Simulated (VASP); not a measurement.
## The low-index faces of Ti

Aim: compare the low-index faces of Ti at one level of theory.

Main program and level: VASP 6.6.1; PBEsol; plane waves and PAW (Ti).

This is a report of a sequence of runs, with most program output left out.

## Step 1: Starting point

The structure is hexagonal, space group P6_3/mmc (No. 194). The conventional cell has a = 2.950 Å, b = 2.950 Å, c = 4.685 Å, α = 90.00°, β = 90.00°, γ = 120.00°. Nearest to Ti lie 12 Ti at 2.90 to 2.95 Å.

Coordinates:

```cif
data_structure
_symmetry_space_group_name_H-M 'P6_3/mmc'
_symmetry_Int_Tables_number 194
_cell_length_a 2.9500
_cell_length_b 2.9500
_cell_length_c 4.6846
_cell_angle_alpha 90.000
_cell_angle_beta 90.000
_cell_angle_gamma 120.000
_cell_volume 35.31
loop_
_atom_site_label
_atom_site_type_symbol
_atom_site_symmetry_multiplicity
_atom_site_Wyckoff_symbol
_atom_site_fract_x
_atom_site_fract_y
_atom_site_fract_z
_atom_site_occupancy
Ti1 Ti 2 d 0.33333 0.66667 0.75000 1
```

## Step 2: The bulk reference, job relaxation, k-mesh 15×15×8

The bulk crystal is relaxed first, so that the slabs are cut at this functional's lattice.

File INCAR:

```
SYSTEM = Ti
PREC = Accurate
ENCUT = 420
EDIFF = 1E-06
NELM = 120
ISMEAR = 1
SIGMA = 0.15
LREAL = .FALSE.
ALGO = Normal
GGA = PS
NBANDS = 10
LASPH = .TRUE.
LORBIT = 11
LWAVE = .FALSE.
LCHARG = .FALSE.
KPAR = 4
IBRION = 2
NSW = 30
ISIF = 3
EDIFFG = -0.01
POTIM = 0.4
```

File POSCAR:

```
Ti
1.0
    2.9500000000      0.0000000000      0.0000000000
   -1.4750000000      2.5547749412      0.0000000000
    0.0000000000      0.0000000000      4.6846000000
Ti
2
Direct
    0.0000000000      0.0000000000      0.0000000000
    0.3333333333      0.6666666667      0.5000000000
```

File KPOINTS:

```
Automatic mesh
0
Gamma
15 15 8
0 0 0
```

PAW data sets: Ti (PBE family, release 64).

Started as:

```bash
$ mpirun -np 4 vasp_std
```

The job ended after 57 s (4 MPI ranks of AMD EPYC 7R43, shared host; peak memory 0.49 GiB).

The PAW data sets were made with PBE, which is usual practice but a small mismatch for other functionals. The data set Ti keeps the semicore shell frozen, which is cheaper and a little less accurate. The run keeps the 24 symmetry operations of its start, so it cannot find a distortion of lower symmetry.

Step by step:

| step | energy less that of the first step (eV) | largest force (eV/Å) | pressure (GPa) | volume (Å³) |
| --- | --- | --- | --- | --- |
| 1 | 0.0000 | 0.0000 | -7.26 | 35.31 |
| 2 | -0.0425 | 0.0000 | 3.82 | 32.13 |
| 3 | -0.0534 | 0.0000 | 0.02 | 33.07 |
| 4 | -0.0534 | 0.0000 | -0.14 | 33.11 |
| 5 | -0.0534 | 0.0000 | -0.14 | 33.11 |
| 6 | -0.0535 | 0.0000 | -0.14 | 33.11 |
| 7 | -0.0535 | 0.0000 | 0.12 | 33.04 |
| 8 | -0.0535 | 0.0000 | 0.01 | 33.07 |

| conventional cell, symmetrised | before | after | change |
| --- | --- | --- | --- |
| a (Å) | 2.950 | 2.892 | -2.0 % |
| b (Å) | 2.950 | 2.892 | -2.0 % |
| c (Å) | 4.685 | 4.568 | -2.5 % |
| volume (Å³/atom) | 17.65 | 16.54 | -6.3 % |

Final coordinates:

```xyz
2
Lattice="2.8915 0.0000 0.0000 -1.4458 2.5041 0.0000 0.0000 0.0000 4.5678" Properties=species:S:1:pos:R:3 pbc="T T T"
Ti    0.0000    0.0000    0.0000
Ti    0.0000    1.6694    2.2839
```

Numbers from this step:

```yaml
electronic_cycles: 45
electrons: 8
free_energy_toten: -16.57 eV
energy_at_zero_smearing: -16.57 eV
fermi_energy: 3.248 eV
labelled_metallic_from_the_levels_on_this_mesh: yes
```

The run ended after 8 ionic steps, 0.053 eV below its first step, once forces and stress met EDIFFG = -0.01.

Energy at zero smearing: -16.56641 eV.

## Step 3: The bulk reference, job self-consistent run, k-mesh 18×18×10

File INCAR:

```
SYSTEM = Ti
PREC = Normal
ENCUT = 320
EDIFF = 1E-06
NELM = 120
ISMEAR = 1
SIGMA = 0.15
LREAL = .FALSE.
ALGO = Fast
GGA = PS
NBANDS = 10
LASPH = .TRUE.
LORBIT = 11
LWAVE = .FALSE.
LCHARG = .FALSE.
KPAR = 4
```

File POSCAR:

```
Ti
1.0
    2.8915114989      0.0000000000      0.0000000000
   -1.4457557494      2.5041224134      0.0000000000
    0.0000000000      0.0000000000      4.5678439839
Ti
2
Direct
    0.0000000000      0.0000000000      0.0000000000
    0.3333333333      0.6666666667      0.5000000000
```

File KPOINTS:

```
Automatic mesh
0
Gamma
18 18 10
0 0 0
```

Started as:

```bash
$ mpirun -np 4 vasp_std
```

The job ended after 14 s (4 MPI ranks; peak memory 0.39 GiB; 50 s of CPU time).

Numbers from this step:

| Quantity | Value |
| --- | --- |
| electronic cycles | 15 |

Energy at zero smearing: -16.56697 eV.

The run ends at a pressure of 0.01 GPa.

## Step 4: Surface relaxation, 8 atoms, face Ti(0001)

System of this step: Ti(0001). The cell holds 8 atoms: 8 Ti. Its edges and angles: a = 2.892 Å, b = 2.892 Å, c = 30.987 Å, α = 90.0°, β = 90.0°, γ = 60.0°. It derives from Ti. 8 layers of hcp Ti, cut at this functional's lattice. Vacuum lies along c.

All atoms relax at the fixed cell.

File INCAR:

```
SYSTEM = Ti
PREC = Normal
ENCUT = 320
EDIFF = 1E-05
NELM = 120
ISMEAR = 1
SIGMA = 0.15
LREAL = .FALSE.
ALGO = Fast
GGA = PS
NBANDS = 24
LASPH = .TRUE.
LORBIT = 11
LWAVE = .FALSE.
LCHARG = .FALSE.
KPAR = 4
IBRION = 2
NSW = 40
ISIF = 2
EDIFFG = -0.03
POTIM = 0.4
MAXMIX = 40
```

File POSCAR:

```
Ti
1.0
    2.8915114989      0.0000000000      0.0000000000
    1.4457557494      2.5041224134      0.0000000000
    0.0000000000      0.0000000000     30.9874539436
Ti
8
Direct
    0.6666666700      0.6666666700      0.2420334400
    0.0000000000      0.0000000000      0.3157381700
    0.6666666700      0.6666666700      0.3894429000
    0.0000000000      0.0000000000      0.4631476300
    0.6666666700      0.6666666700      0.5368523700
    0.0000000000      0.0000000000      0.6105571000
    0.6666666700      0.6666666700      0.6842618300
    0.0000000000      0.0000000000      0.7579665600
```

File KPOINTS:

```
Automatic mesh
0
Gamma
12 12 1
0 0 0
```

Started as:

```bash
$ mpirun -np 4 vasp_std
```

Wall time 2.4 min (4 MPI ranks); peak memory 0.57 GiB.

The run keeps the 12 symmetry operations of its start, so it cannot find a distortion of lower symmetry.

The steps of the relaxation:

| step | energy less that of the first step (eV) | largest force (eV/Å) |
| --- | --- | --- |
| 1 | 0.0000 | 0.6672 |
| 2 | -0.0585 | 0.5119 |
| 3 | -0.1069 | 0.2904 |
| 4 | -0.1151 | 0.0942 |
| 5 | -0.1156 | 0.0623 |
| 6 | -0.1165 | 0.0428 |
| 7 | -0.1177 | 0.0193 |

The atoms that moved most (Å):

| atom | dx | dy | dz | length |
| --- | --- | --- | --- | --- |
| Ti8 | 0.000 | 0.000 | -0.082 | 0.082 |
| Ti1 | 0.000 | 0.000 | 0.082 | 0.082 |
| Ti7 | 0.000 | 0.000 | 0.078 | 0.078 |
| Ti2 | 0.000 | 0.000 | -0.078 | 0.078 |

The relaxed structure:

```cif
data_structure
_symmetry_space_group_name_H-M 'P 1'
_symmetry_Int_Tables_number 1
_cell_length_a 2.8915
_cell_length_b 2.8915
_cell_length_c 30.9875
_cell_angle_alpha 90.000
_cell_angle_beta 90.000
_cell_angle_gamma 60.000
_cell_volume 224.37
loop_
_atom_site_label
_atom_site_type_symbol
_atom_site_fract_x
_atom_site_fract_y
_atom_site_fract_z
_atom_site_occupancy
Ti1 Ti 0.66667 0.66667 0.24469 1
Ti2 Ti 0.00000 0.00000 0.31323 1
Ti3 Ti 0.66667 0.66667 0.38933 1
Ti4 Ti 0.00000 0.00000 0.46305 1
Ti5 Ti 0.66667 0.66667 0.53695 1
Ti6 Ti 0.00000 0.00000 0.61067 1
Ti7 Ti 0.66667 0.66667 0.68677 1
Ti8 Ti 0.00000 0.00000 0.75531 1
```

This step gave:

```
electronic cycles       : 90
electrons               : 32
free energy (TOTEN)     : -64.3144 eV
energy at zero smearing : -64.3147 eV
Fermi energy            : 0.1601 eV
```

The run ended after 7 ionic steps, 0.118 eV below its first step, once the forces on the free atoms met EDIFFG = -0.03.

The program warns that the highest band is occupied in this run, so too few bands may distort its numbers.

## Step 5: Potential and states of the slab, 8 atoms, face Ti(0001)

A static run writes the electrostatic potential without exchange and correlation (LVHAR), which is flat in the vacuum and gives the level to count from. The dipole correction cancels the field that unlike faces would set up across the vacuum.

File INCAR:

```
SYSTEM = Ti
PREC = Normal
ENCUT = 320
EDIFF = 1E-06
NELM = 120
ISMEAR = 1
SIGMA = 0.15
LREAL = .FALSE.
ALGO = Fast
GGA = PS
NBANDS = 24
LASPH = .TRUE.
LORBIT = 11
LWAVE = .FALSE.
LCHARG = .TRUE.
KPAR = 4
IDIPOL = 3
LDIPOL = .TRUE.
DIPOL = 0.5 0.5 0.5
LVHAR = .TRUE.
LVACPOTAV = .TRUE.
NEDOS = 1500
```

File POSCAR:

```
Ti
1.0
    2.8915114989      0.0000000000      0.0000000000
    1.4457557494      2.5041224134      0.0000000000
    0.0000000000      0.0000000000     30.9874539436
Ti
8
Direct
    0.6666666700      0.6666666700      0.2446873218
    0.0000000000      0.0000000000      0.3132267270
    0.6666666700      0.6666666700      0.3893298428
    0.0000000000      0.0000000000      0.4630496892
    0.6666666700      0.6666666700      0.5369503108
    0.0000000000      0.0000000000      0.6106701572
    0.6666666700      0.6666666700      0.6867732730
    0.0000000000      0.0000000000      0.7553126782
```

KPOINTS is that of step 4.

Started as:

```bash
$ mpirun -np 4 vasp_std
```

Run time: 67 s. Hardware: 4 MPI ranks; peak memory 0.54 GiB; 4.1 min of CPU time.

Numbers from this step:

```
electronic cycles                          : 41
free energy (TOTEN)                        : -64.2599 eV
energy at zero smearing                    : -64.2610 eV
Fermi energy                               : 0.1851 eV
dipole moment                              : 0, 0, 0 e·Å
vacuum levels                              : 4.663, 4.663 eV
work functions of the upper and lower face : 4.478, 4.478 eV
```

The planar average of the electrostatic potential oscillates, so the rows of the table below give means over windows of 2.32 Å about each position, cut where the curve ends. Its maxima inside the range that stand out by 2 % of the span (Å: eV): 8.6: -1.71, 10.8: -0.318, 13.2: -0.810, 15.5: -0.707, 17.8: -0.810, 20.1: -0.318, 22.4: -1.71. Its minima: 7.5: -5.57, 9.7: -5.42, 12.1: -5.39, 14.4: -5.43, 16.6: -5.43, 18.9: -5.39, 21.2: -5.42, 23.5: -5.57.

Zero at the Fermi level. Planar average of the electrostatic potential against height; means over each step:

| height (Å) | planar average of the electrostatic potential (eV) |
| --- | --- |
| 1.16 | 4.48 |
| 3.48 | 4.46 |
| 5.80 | 2.33 |
| 8.12 | -3.70 |
| 10.44 | -3.03 |
| 12.76 | -3.26 |
| 15.08 | -3.25 |
| 17.40 | -3.28 |
| 19.72 | -3.02 |
| 22.04 | -3.69 |
| 24.36 | -0.972 |
| 26.68 | 4.38 |
| 29.00 | 4.48 |

Density of states in the PAW spheres, an atom over height of the layer and energy from the Fermi level.

Ten even steps from '0' (0.00 states/eV) to '9' (1.86 states/eV), each cell a mean:
```
97999979
95666659
74544547
67988976
78566587
44555544
56666665
45455454
23333332
11122111
11111111
00111100
00000000
00000000
00000000
00000000
00000000
00000000
00000000
00000000
00000000
00000000
```
Columns: height of the layer (Å) from 7.6 to 23.4 (not evenly spaced); rows upwards: energy from the Fermi level (eV) from -7.9 to 0.5.

Force by atom:

| atom | x (eV/Å) | y (eV/Å) | z (eV/Å) | size |
| --- | --- | --- | --- | --- |
| Ti1 | 0.0000 | 0.0000 | -0.0036 | 0.0036 |
| Ti2 | 0.0000 | 0.0000 | 0.0551 | 0.0551 |
| Ti3 | 0.0000 | 0.0000 | -0.0254 | 0.0254 |
| Ti4 | 0.0000 | 0.0000 | 0.0068 | 0.0068 |
| Ti5 | 0.0000 | 0.0000 | -0.0068 | 0.0068 |
| Ti6 | 0.0000 | 0.0000 | 0.0254 | 0.0254 |
| Ti7 | 0.0000 | 0.0000 | -0.0551 | 0.0551 |
| Ti8 | 0.0000 | 0.0000 | 0.0036 | 0.0036 |

Valence density in the ca plane at fractional y = 0.000, with atoms of Ti within 0.2 Å of it. It is the smooth field of the valence electrons, not physical close to the nuclei.

Ten even steps from '0' (0.0 e/Å³) to '9' (1.1 e/Å³), each cell a mean:
```
11125863211221123785211122222587300000000000
11113432111111112342111112212343100000000000
11111211111221111121111122111221100000000000
11111111111221111111111122111111100000000000
11111111111221111111111122111111100000000000
11112321111111111222111111111232100000000000
11124652111111112564211112222465200000000000
21136974211221124896311122223698300000000000
```
Columns run along c (16.0 Å, from fractional 0.40 to 0.92 of the cell), rows up along a (2.9 Å). Atoms in or near the plane, at fractional coordinates: Ti at (0.46, 0.00), Ti at (0.61, 0.00), Ti at (0.76, 0.00).

Only the dipole across the slab is computed (IDIPOL = 3); zeros along the plane are no results.

This run ends 0.054 eV above the last step of the relaxation at the same geometry, so it did not reach the same electronic state, and its levels are doubtful.

The map of layer states is cut here 0.5 eV above the Fermi level, so it leaves out the states above that.

The vacuum level lies 4.48 eV above the Fermi level at the upper face; both faces agree, as the slab has next to no dipole.

The program found no field-free point at its default tolerance, but its printed level agrees with the flat part of the planar average.

On this mesh the fine structure of the density of states is sampling noise, and high empty states may be cut by the number of bands.

## Step 6: Surface relaxation, 12 atoms, face Ti(10-10)

System of this step: Ti(10-10). The cell holds 12 atoms: 12 Ti. Its edges and angles: a = 2.892 Å, b = 4.568 Å, c = 28.355 Å, α = 90.0°, β = 90.0°, γ = 90.0°. It derives from Ti. 12 layers of hcp Ti, cut at this functional's lattice. Vacuum lies along c.

File INCAR:

```
SYSTEM = Ti
PREC = Normal
ENCUT = 320
EDIFF = 1E-05
NELM = 120
ISMEAR = 1
SIGMA = 0.15
LREAL = .FALSE.
ALGO = Fast
GGA = PS
NBANDS = 36
LASPH = .TRUE.
LORBIT = 11
LWAVE = .FALSE.
LCHARG = .FALSE.
KPAR = 4
IBRION = 2
NSW = 40
ISIF = 2
EDIFFG = -0.03
POTIM = 0.4
MAXMIX = 40
```

File POSCAR:

```
Ti
1.0
    2.8915114989      0.0000000000      0.0000000000
    0.0000000000      4.5678439839      0.0000000000
    0.0000000000      0.0000000000     28.3553195380
Ti
12
Direct
    0.0000000000      0.0000000000      0.2645006300
    0.5000000000      0.0000000000      0.3528129000
    0.5000000000      0.5000000000      0.2939380500
    0.0000000000      0.0000000000      0.4411251600
    0.0000000000      0.5000000000      0.3822503200
    0.5000000000      0.0000000000      0.5294374200
    0.5000000000      0.5000000000      0.4705625800
    0.0000000000      0.0000000000      0.6177496800
    0.0000000000      0.5000000000      0.5588748400
    0.5000000000      0.0000000000      0.7060619500
    0.5000000000      0.5000000000      0.6471871000
    0.0000000000      0.5000000000      0.7354993700
```

File KPOINTS:

```
Automatic mesh
0
Gamma
10 7 1
0 0 0
```

Started as:

```bash
$ mpirun -np 4 vasp_std
```

Wall time 7.9 min (4 MPI ranks); peak memory 0.81 GiB; 30 min of CPU time.

The run keeps the 8 symmetry operations of its start, so it cannot find a distortion of lower symmetry.

Step by step:

| step | energy less that of the first step (eV) | largest force (eV/Å) |
| --- | --- | --- |
| 1 | 0.0000 | 0.3573 |
| 2 | -0.0156 | 0.2818 |
| 3 | -0.0397 | 0.0864 |
| 4 | -0.0400 | 0.0973 |
| 5 | -0.0427 | 0.0647 |
| 6 | -0.0431 | 0.0936 |
| 7 | -0.0439 | 0.0557 |
| 8 | -0.0440 | 0.0648 |
| 9 | -0.0451 | 0.0557 |
| 10 | -0.0456 | 0.0588 |
| 11 | -0.0466 | 0.0566 |
| 12 | -0.0474 | 0.0301 |
| 13 | -0.0478 | 0.0190 |

The atoms that moved most (Å):

| atom | dx | dy | dz | length |
| --- | --- | --- | --- | --- |
| Ti1 | 0.000 | 0.000 | 0.085 | 0.085 |
| Ti12 | 0.000 | 0.000 | -0.085 | 0.085 |
| Ti10 | 0.000 | 0.000 | -0.059 | 0.059 |
| Ti3 | 0.000 | 0.000 | 0.059 | 0.059 |
| Ti11 | 0.000 | 0.000 | 0.039 | 0.039 |
| Ti2 | 0.000 | 0.000 | -0.039 | 0.039 |
| Ti9 | 0.000 | 0.000 | 0.020 | 0.020 |
| Ti4 | 0.000 | 0.000 | -0.020 | 0.020 |

Final coordinates:

```xyz
12
Lattice="2.8915 0.0000 0.0000 0.0000 4.5678 0.0000 0.0000 0.0000 28.3553" Properties=species:S:1:pos:R:3
Ti    0.0000    0.0000    7.5846
Ti    1.4458    0.0000    9.9654
Ti    1.4458    2.2839    8.3933
Ti    0.0000    0.0000   12.4880
Ti    0.0000    2.2839   10.8527
Ti    1.4458    0.0000   15.0058
Ti    1.4458    2.2839   13.3495
Ti    0.0000    0.0000   17.5026
Ti    0.0000    2.2839   15.8673
Ti    1.4458    0.0000   19.9620
Ti    1.4458    2.2839   18.3899
Ti    0.0000    2.2839   20.7707
```

Numbers from this step:

| Quantity | Value |
| --- | --- |
| electronic cycles | 125 |
| electrons | 48 |
| free energy (TOTEN) | -95.7432 eV |
| Fermi energy | -0.0582 eV |

The run ended after 13 ionic steps, 0.048 eV below its first step, once the forces on the free atoms met EDIFFG = -0.03.

## Rerun: too few bands

The log of the relaxation in step 4 has this warning:

```text
 -----------------------------------------------------------------------------
|                                                                             |
|               ----> ADVICE to this user running VASP <----                  |
|                                                                             |
|     Your highest band is occupied at some k-points! Unless you are          |
|     performing a calculation for an insulator or semiconductor, without     |
|     unoccupied bands, you have included TOO FEW BANDS!! Please increase     |
|     the parameter NBANDS in file INCAR to ensure that the highest band      |
|     is unoccupied at all k-points. It is always recommended to include      |
|     a few unoccupied bands to accelerate the convergence of                 |
|     molecular-dynamics runs (even for insulators or semiconductors),        |
|     since the presence of unoccupied bands improves wavefunction            |
|     prediction and helps to suppress 'band-crossings'.                      |
|                                                                             |
 -----------------------------------------------------------------------------
```

With 24 bands, the top one's occupation isn't zero at some k points. With no empty band above it, the run can't tell whether further states should be occupied. If they should, the Fermi level and all that follows from it are off.

The rerun has more bands. Changes to INCAR:

```diff
-NBANDS = 24
+NBANDS = 40
```

Started by `mpirun -np 4 vasp_std`, it ends with:

```text
DAV:   1    -0.643145620563E+02   -0.27768E-03   -0.16416E-02  1744   0.355E-01    0.719E-02
RMM:   2    -0.643144582143E+02    0.10384E-03   -0.21157E-04  1520   0.762E-02    0.297E-02
RMM:   3    -0.643144497809E+02    0.84334E-05   -0.21979E-05  1347   0.192E-02
   8 F= -.64314450E+02 E0= -.64314833E+02  d E =-.159880E-03
 trial-energy change:   -0.000160  1 .order   -0.000151   -0.000234   -0.000067
 step:   3.1694(harm=  3.1694)  dis= 0.00448  next Energy=   -64.314454 (dE=-0.164E-03)
 reached required accuracy - stopping structural energy minimisation
```

The runs side by side:

| run | bands | energy (eV) | Fermi energy (eV) | wall time |
| --- | --- | --- | --- | --- |
| first run | 24 | -64.3147 | 0.160 | 2.4 min |
| the same again | 24 | -64.3147 | 0.160 | 65 s |
| test | 32 | -64.3148 | 0.162 | 59 s |
| rerun | 40 | -64.3148 | 0.162 | 62 s |

The last two rows agree within 0.001 eV. The warning on the bands is gone from the rerun's log. The first run was on 4 MPI ranks of AMD EPYC 7R43 (Zen 3), shared host. The new runs used another build of VASP 6.6.1, on 4 MPI ranks of AMD EPYC (Zen 5) in a virtual machine, shared host.

The energy goes from -64.3147 to -64.3148 eV and the Fermi energy goes from 0.160 to 0.162 eV. The other numbers above are still those of the first settings.

(Part 1 of 2 ends here.)

[Lines on the potential files, build, host, timing and source positions are cut from VASP's logs without a mark.]

[Logs are printed without paths, hosts, clocks, repeated set-up lines and the standing remarks that a program may print on its own settings, such as how far it seeks lower states.]

[Hosts, paths, dates, database ids (printed as entryN), source tags and the programs' standing remarks are cut or masked in the printed files.]

[Runs that stopped without an error message from VASP are left out.]

[In band tables of VASP the shares of atoms and orbitals are scaled to a sum of 1 inside the atoms' spheres.]
